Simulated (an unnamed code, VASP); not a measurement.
# Cross-check of CoO between VASP and the unnamed code, part 2 of 2

Aim: how closely do two programs agree when they are given the same cell, functional and k mesh?

VASP 6.6.1 and the unnamed code.

So far: The structure; the unnamed code: relaxation of cell and atoms, PBE.

### Step 3. VASP: relaxation of cell and atoms, PBE

Level of this step: PBE, spin-polarised from a ferromagnetic start (one magnetic atom a cell); plane waves and PAW (Co, O) (VASP).

The same cell, functional, mesh and smearing now go to VASP, with its own data sets and cutoff.

Lines of VASP's logs that name or quote its potential files are left out.

Contents of INCAR:

```
SYSTEM = CoO
PREC = Accurate
ENCUT = 560
EDIFF = 1E-06
NELM = 100
ISMEAR = -1
SIGMA = 0.05
LREAL = .FALSE.
ALGO = Normal
GGA = PE
NBANDS = 14
ISPIN = 2
MAGMOM = 2 0
LMAXMIX = 4
LORBIT = 11
LWAVE = .FALSE.
LCHARG = .FALSE.
KPAR = 2
IBRION = 2
NSW = 60
ISIF = 3
EDIFFG = -0.01
```

Contents of POSCAR:

```
CoO
1.0
    0.0000000000      2.1315000000      2.1315000000
    2.1315000000      0.0000000000      2.1315000000
    2.1315000000      2.1315000000      0.0000000000
Co O
1 1
Direct
    0.0000000000      0.0000000000      0.0000000000
    0.5000000000      0.5000000000      0.5000000000
```

Contents of KPOINTS:

```
Automatic mesh
0
Gamma
9 9 9
0 0 0
```

The projector-augmented-wave data sets are Co and O (PBE family, release 64).

The run is started by

```sh
$ mpirun -np 2 vasp_std
```

Numbers of over 12 decimals in the logs are rounded to 6 here.

Output:

```text
[banner, memory and clock lines left out]
running    2 mpi-ranks, on    1 nodes
 distrk:  each k-point on    1 cores,    2 groups
 distr:  one band on    1 cores,    1 groups

 POSCAR found type information on POSCAR CoO
 POSCAR found :  2 types and       2 ions
 LDA part: xc-table for (Slater+PW92), standard interpolation
 POSCAR, INCAR and KPOINTS ok, starting setup
 FFT: planning ... GRIDC
 FFT: planning ... GRID_SOFT
 FFT: planning ... GRID
 WAVECAR not read
 entering main loop
       N       E                     dE             d eps       ncg     rms          rms(c)
DAV:   1     0.856393862453E+02    0.85639E+02   -0.73372E+03  1968   0.130E+03
DAV:   2    -0.996711202641E+01   -0.95606E+02   -0.83455E+02  2170   0.264E+02
DAV:   3    -0.153913153942E+02   -0.54242E+01   -0.52440E+01  2218   0.709E+01
DAV:   4    -0.154589822380E+02   -0.67667E-01   -0.67638E-01  2242   0.768E+00
DAV:   5    -0.154608766637E+02   -0.18944E-02   -0.18944E-02  2330   0.131E+00    0.166E+01
DAV:   6    -0.142982181746E+02    0.11627E+01   -0.21139E+01  2262   0.775E+01    0.201E+01
DAV:   7    -0.131080052250E+02    0.11902E+01   -0.84423E+00  2144   0.614E+01    0.808E+00
DAV:   8    -0.130333731640E+02    0.74632E-01   -0.52708E-01  2552   0.122E+01    0.439E+00
DAV:   9    -0.130319291774E+02    0.14440E-02   -0.43379E-01  2758   0.128E+01    0.314E+00
DAV:  10    -0.130100054301E+02    0.21924E-01   -0.12380E-01  2728   0.776E+00    0.734E-01
DAV:  11    -0.130075768376E+02    0.24286E-02   -0.39905E-02  2750   0.331E+00    0.432E-01
DAV:  12    -0.130072313902E+02    0.34545E-03   -0.36859E-03  2760   0.102E+00    0.928E-02
DAV:  13    -0.130072216803E+02    0.97099E-05   -0.28860E-04  2244   0.173E-01    0.777E-02
DAV:  14    -0.130072035813E+02    0.18099E-04   -0.20535E-05  2606   0.502E-02    0.284E-02
DAV:  15    -0.130072046345E+02   -0.10532E-05   -0.33372E-06  2288   0.353E-02    0.177E-02
DAV:  16    -0.130072042581E+02    0.37640E-06   -0.61655E-06  2120   0.470E-02
   1 F= -.13007204E+02 E0= -.12990512E+02  d E =-.130072E+02  mag=     2.9425
 curvature:   0.00 expect dE= 0.000E+00 dE for cont linesearch  0.000E+00
 trial: gam= 0.00000 g(F)=  0.144E-59 g(S)=  0.554E-02 ort = 0.000E+00 (trialstep = 0.100E+01)
 search vector abs. value=  0.554E-02
 bond charge predicted
       N       E                     dE             d eps       ncg     rms          rms(c)
DAV:   1    -0.130517760942E+02   -0.44571E-01   -0.71687E-01  2110   0.133E+01    0.159E+00
DAV:   2    -0.130121736829E+02    0.39602E-01   -0.86444E-02  2284   0.515E+00    0.834E-01
DAV:   3    -0.130101136312E+02    0.20601E-02   -0.94517E-03  2510   0.170E+00    0.691E-01
DAV:   4    -0.130093773388E+02    0.73629E-03   -0.19045E-03  2782   0.996E-01    0.194E-01
DAV:   5    -0.130089613642E+02    0.41597E-03   -0.64110E-04  2558   0.287E-01    0.726E-02
DAV:   6    -0.130089593864E+02    0.19778E-05   -0.65714E-05  2550   0.137E-01    0.254E-02
DAV:   7    -0.130089553655E+02    0.40209E-05   -0.46562E-06  2214   0.332E-02    0.168E-02
DAV:   8    -0.130089564047E+02   -0.10392E-05   -0.36072E-06  1318   0.289E-02    0.193E-02
DAV:   9    -0.130089553047E+02    0.11000E-05   -0.22975E-06  1112   0.322E-02    0.244E-03
DAV:  10    -0.130089552703E+02    0.34407E-07   -0.41186E-07  1022   0.644E-03
   2 F= -.13008955E+02 E0= -.12992202E+02  d E =-.175101E-02  mag=     2.8865
 trial-energy change:   -0.001751  1 .order   -0.001741   -0.005542    0.002060
 step:   0.7306(harm=  0.7290)  dis= 0.00000  next Energy=   -13.009233 (dE=-0.203E-02)
 bond charge predicted
       N       E                     dE             d eps       ncg     rms          rms(c)
DAV:   1    -0.130123464241E+02   -0.33911E-02   -0.52505E-02  2104   0.361E+00    0.430E-01
DAV:   2    -0.130094810188E+02    0.28654E-02   -0.62782E-03  2278   0.139E+00    0.224E-01
DAV:   3    -0.130093276593E+02    0.15336E-03   -0.73551E-04  2476   0.485E-01    0.188E-01
DAV:   4    -0.130092752108E+02    0.52449E-04   -0.15185E-04  2780   0.281E-01    0.505E-02
DAV:   5    -0.130092448029E+02    0.30408E-04   -0.46313E-05  2526   0.768E-02    0.194E-02
DAV:   6    -0.130092442345E+02    0.56837E-06   -0.43742E-06  2128   0.345E-02
   3 F= -.13009244E+02 E0= -.12992475E+02  d E =-.203998E-02  mag=     2.9039
 curvature:  -0.36 expect dE=-0.154E-05 dE for cont linesearch -0.154E-05
 trial: gam= 0.00000 g(F)=  0.143E-59 g(S)=  0.423E-05 ort =-0.153E-03 (trialstep = 0.946E+00)
 search vector abs. value=  0.423E-05
 reached required accuracy - stopping structural energy minimisation
```

OUTCAR, selected parts (step 3):

```text
ion  position               nearest neighbor table
   1  0.000  0.000  0.000-   2 2.13   2 2.13   2 2.13   2 2.13   2 2.13   2 2.13
   2  0.500  0.500  0.500-   1 2.13   1 2.13   1 2.13   1 2.13   1 2.13   1 2.13

  LATTYP: Found a face centered cubic cell.
 ALAT       =     4.2630000000

 Subroutine GETGRP returns: Found 48 space group operations
 (whereof 48 operations were pure point group operations)

The static configuration has the point symmetry O_h .

 Found     35 irreducible k-points:

   k-points           NKPTS =     35   k-points in BZ     NKDIM =     35   number of bands    NBANDS=     14

   dimension x,y,z NGX =    24 NGY =   24 NGZ =   24
   dimension x,y,z NGXF=    48 NGYF=   48 NGZF=   48

   ENCUT  =  560.0 eV  41.16 Ry    6.42 a.u.   5.82  5.82  5.82*2*pi/ulx,y,z

   NELECT =      15.0000    total number of electrons

 k-points in reciprocal lattice and weights: Automatic mesh
   0.00000000  0.00000000  0.00000000       0.001
   0.11111111  0.00000000  0.00000000       0.011
   0.22222222  0.00000000  0.00000000       0.011
   0.33333333  0.00000000  0.00000000       0.011
   0.44444444  0.00000000  0.00000000       0.011
   0.11111111  0.11111111  0.00000000       0.008
   0.22222222  0.11111111  0.00000000       0.033
   0.33333333  0.11111111  0.00000000       0.033
   0.44444444  0.11111111  0.00000000       0.033
[...]
-0.33333333  0.44444444  0.11111111       0.033
  -0.33333333  0.44444444  0.22222222       0.033

 average (electrostatic) potential at core
       1 -80.9700       2 -67.9588

 E-fermi :   8.1536

 spin component 1
 k-point     1 :       0.0000    0.0000    0.0000
  band No.  band energies     occupation
    ...
      5       4.8947      1.00000
      6       4.8947      1.00000
      7       4.9608      1.00000
      8       4.9608      1.00000
      9       4.9608      1.00000
     10       9.1463      0.00000
     11      24.9891      0.00000
     12      26.3059      0.00000
     13      26.3059      0.00000
     14      26.3059      0.00000

 k-point     2 :       0.1111    0.0000    0.0000
  band No.  band energies     occupation
    ...
      5       5.0331      1.00000
      6       5.0331      1.00000
      7       5.3588      1.00000
      8       5.9563      1.00000
      9       5.9563      1.00000
     10       9.9633      0.00000
     11      22.8629      0.00000
     12      25.8430      0.00000
     13      25.8430      0.00000
     14      27.1997      0.00000

 k-point     3 :       0.2222    0.0000    0.0000
  band No.  band energies     occupation
    ...
      5       5.2484      1.00000
      6       5.2484      1.00000
      7       5.6263      1.00000
      8       6.9504      1.00000
      9       6.9504      1.00000
     10      11.4739      0.00000
     11      20.2714      0.00000
     12      24.2809      0.00000
     13      24.2809      0.00000
     14      27.6388      0.00000

 k-point     4 :       0.3333    0.0000    0.0000
  band No.  band energies     occupation
    ...
      5       5.5039      1.00000
      6       5.5039      1.00000
      7       5.9471      1.00000
      8       7.7374      0.99976
      9       7.7374      0.99976
     10      12.6941      0.00000
     11      18.3870      0.00000
     12      22.6742      0.00000
     13      22.6742      0.00000
     14      28.0960      0.00000

 k-point     5 :       0.4444    0.0000    0.0000
  band No.  band energies     occupation
    ...
      3       2.0685      1.00000
      4       2.0685      1.00000
      5       5.6771      1.00000
      6       5.6771      1.00000
      7       6.2109      1.00000
      8       8.1823      0.35992
      9       8.1823      0.35992
     10      13.1551      0.00000
     11      17.6007      0.00000
     12      21.7374      0.00000
    ...

 k-point     6 :       0.1111    0.1111    0.0000
  band No.  band energies     occupation
    ...
      5       4.8561      1.00000
      6       4.9107      1.00000
      7       5.6240      1.00000
      8       5.6240      1.00000
      9       5.9947      1.00000
     10      10.2937      0.00000
     11      23.0357      0.00000
     12      25.1904      0.00000
     13      25.1904      0.00000
     14      26.1184      0.00000

  Total        0.0076484      0.0076484      0.0076484      0.0000000      0.0000000      0.0000000
  in kB        0.6420438      0.6420438      0.6420438      0.0000000      0.0000000      0.0000000
  external PRESSURE =       0.6420438 kB  Pullay stress =       0.0000000 kB

  energy-cutoff  :      560.00
  volume of cell :       19.09
      direct lattice vectors                 reciprocal lattice vectors
     0.000000000  2.121105069  2.121105069    -0.235726182  0.235726182  0.235726182
     2.121105069  0.000000000  2.121105069     0.235726182 -0.235726182  0.235726182
     2.121105069  2.121105069  0.000000000     0.235726182  0.235726182 -0.235726182

 POSITION                                       TOTAL-FORCE (eV/Angst)
 -----------------------------------------------------------------------------------
      0.00000      0.00000      0.00000        -0.000000     -0.000000     -0.000000
      2.12111      2.12111      2.12111         0.000000      0.000000      0.000000
 -----------------------------------------------------------------------------------
    total drift:                                0.000000     -0.000000     -0.000000

  FREE ENERGIE OF THE ION-ELECTRON SYSTEM (eV)
  ---------------------------------------------------
  free  energy   TOTEN  =       -13.0092442345 eV

  energy  without entropy=      -12.9757067255  energy(sigma->0) =      -12.99247548

 reached required accuracy - stopping structural energy minimisation

 total charge
# of ion       s       p       d       tot
------------------------------------------
    1        0.297   0.364   7.156   7.816
    2        1.554   3.428   0.000   4.982
--------------------------------------------------
tot          1.851   3.792   7.156  12.798

 magnetization (x)
# of ion       s       p       d       tot
------------------------------------------
    1        0.020   0.018   2.510   2.548
    2        0.029   0.277   0.000   0.306
--------------------------------------------------
tot          0.049   0.295   2.510   2.855

[... 6 further parts left out ...]
```

The cell holds one magnetic atom, so no antiferromagnetic order fits into it. Experiment finds antiferromagnetic order in this phase (below 291 K, arxiv:2004.06613), so this ferromagnetic run describes another state. The k-mesh is coarse for a metal. LASPH is off, so gradient terms of the non-spherical density inside the spheres are left out; for open d or f shells this can shift gaps and moments. Oxides and halides of Co are often magnetic insulators, and a metal at this level, without U or exact exchange, may be an artefact. The run keeps the 48 symmetry operations of its start, so it cannot find a distortion of lower symmetry.

### Step 4. Comparison

Known differences besides the potentials themselves: both relaxations stop at a tolerance, which leaves soft axes loose, and VASP keeps its plane-wave basis; the data sets hold 23 valence electrons in the unnamed code (default PAW (the set named soft_2) files) and 15 in VASP; the cutoff is 420 eV in the unnamed code and 560 eV in VASP; VASP leaves aspherical gradient terms in its spheres out (LASPH is not set), the unnamed code keeps them; the unnamed code adds a Pulay correction to the stress that steers its cell, VASP none; site moments are counted in spheres of each program's own size. Total energies have different zeros and are not compared.

Both answers:

```
                                         quantity  unnamed  VASP  difference
                                      volume (Å³)   19.13  19.09     +0.21 %
edge a after relaxation, in the typed setting (Å)   3.002  3.000     +0.07 %
                                total moment (μB)    2.88   2.90       -0.03
                               moment on Co1 (μB)    2.46   2.55       -0.09
                                moment on O2 (μB)    0.30   0.31        0.00
```

The walks stopped with 0.00 GPa left in the unnamed code and 0.06 GPa in VASP; each walk ends within a tolerance, so the volume difference is uncertain by about these residues over the bulk modulus, most in soft cells.

### Step 5. What came out

- difference in volume (relaxation of cell and atoms, PBE): 0.21 %

The difference in volume is 0.21 % (relaxation of cell and atoms, PBE), within the 1.2 % picked in this series as the mark of a large difference, as far as the stopping tolerances let one tell. How closely two codes agree says nothing of how well the functional describes the real material.

### A fault in the set-up: LASPH was left off

The input of VASP's cell relaxation in step 3 doesn't set LASPH, which is off by default. Inside the PAW spheres, exchange and correlation then miss part of what the density's non-spherical shape contributes. That usually matters most for d and f shells, such as those of Co, and VASP doesn't warn of it.

The rerun turns LASPH on. Its thresholds are tighter too, and the first input is also run with tightened thresholds, to tell their effect from the setting's. Changes to INCAR:

```diff
-EDIFF = 1E-06
+EDIFF = 1E-08
-NELM = 100
+NELM = 300
-NSW = 60
+NSW = 200
-EDIFFG = -0.01
+EDIFFG = -0.0035
+LASPH = .TRUE.
```

Started by `mpirun -np 2 vasp_std`, it ends with:

```text
DAV:   9    -0.130662117104E+02    0.25054E-07   -0.22090E-07  2868   0.834E-03    0.577E-04
DAV:  10    -0.130662117310E+02   -0.20553E-07   -0.14427E-08  1404   0.148E-03    0.210E-04
DAV:  11    -0.130662117351E+02   -0.41507E-08   -0.17208E-09   998   0.765E-04
   3 F= -.13066212E+02 E0= -.13048653E+02  d E =-.290683E-02  mag=     2.8184
 curvature:  -0.36 expect dE=-0.251E-08 dE for cont linesearch -0.251E-08
 trial: gam=-0.00094 g(F)=  0.222E-60 g(S)=  0.696E-08 ort = 0.741E-05 (trialstep = 0.946E+00)
 search vector abs. value=  0.100E-09
 reached required accuracy - stopping structural energy minimisation
```

The runs side by side:

| run | LASPH | volume (Å³/atom) | moment of the cell (μB) | largest atomic moment (μB) |
| --- | --- | --- | --- | --- |
| first run | off | 9.543 | 2.904 | 2.548 |
| tighter thresholds | off | 9.544 | 2.904 | 2.549 |
| rerun | on | 9.516 | 2.818 | 2.498 |

The first run was on 2 MPI ranks of AMD EPYC 7R43 (Zen 3), shared host. The new runs used another build of VASP 6.6.1, on 2 MPI ranks of AMD EPYC (Zen 4) in a virtual machine, shared host.

The moment of the cell goes from 2.904 to 2.818 μB (-2.9 %). The new values replace the first ones. The other numbers above are still those of the first settings.

Beside the unnamed code, whose run is unchanged (differences are the unnamed code less VASP):

| quantity | unnamed code | VASP, first | VASP, rerun | difference, first | difference, rerun |
| --- | --- | --- | --- | --- | --- |
| volume (Å³/atom) | 9.563 | 9.543 | 9.516 | +0.020 | +0.047 |
| moment of the cell (μB) | 2.876 | 2.904 | 2.818 | -0.028 | +0.058 |

The rerun lies farther from the unnamed code in every row, so this doesn't explain the difference.

[Lines on the potential files, build, host, timing and source positions are cut from VASP's logs without a mark.]

[Logs are printed without paths, hosts, clocks, repeated set-up lines and the standing remarks that a program may print on its own settings, such as how far it seeks lower states.]

[Hosts, paths, dates, database ids (printed as entryN), source tags and the programs' standing remarks are cut or masked in the printed files.]
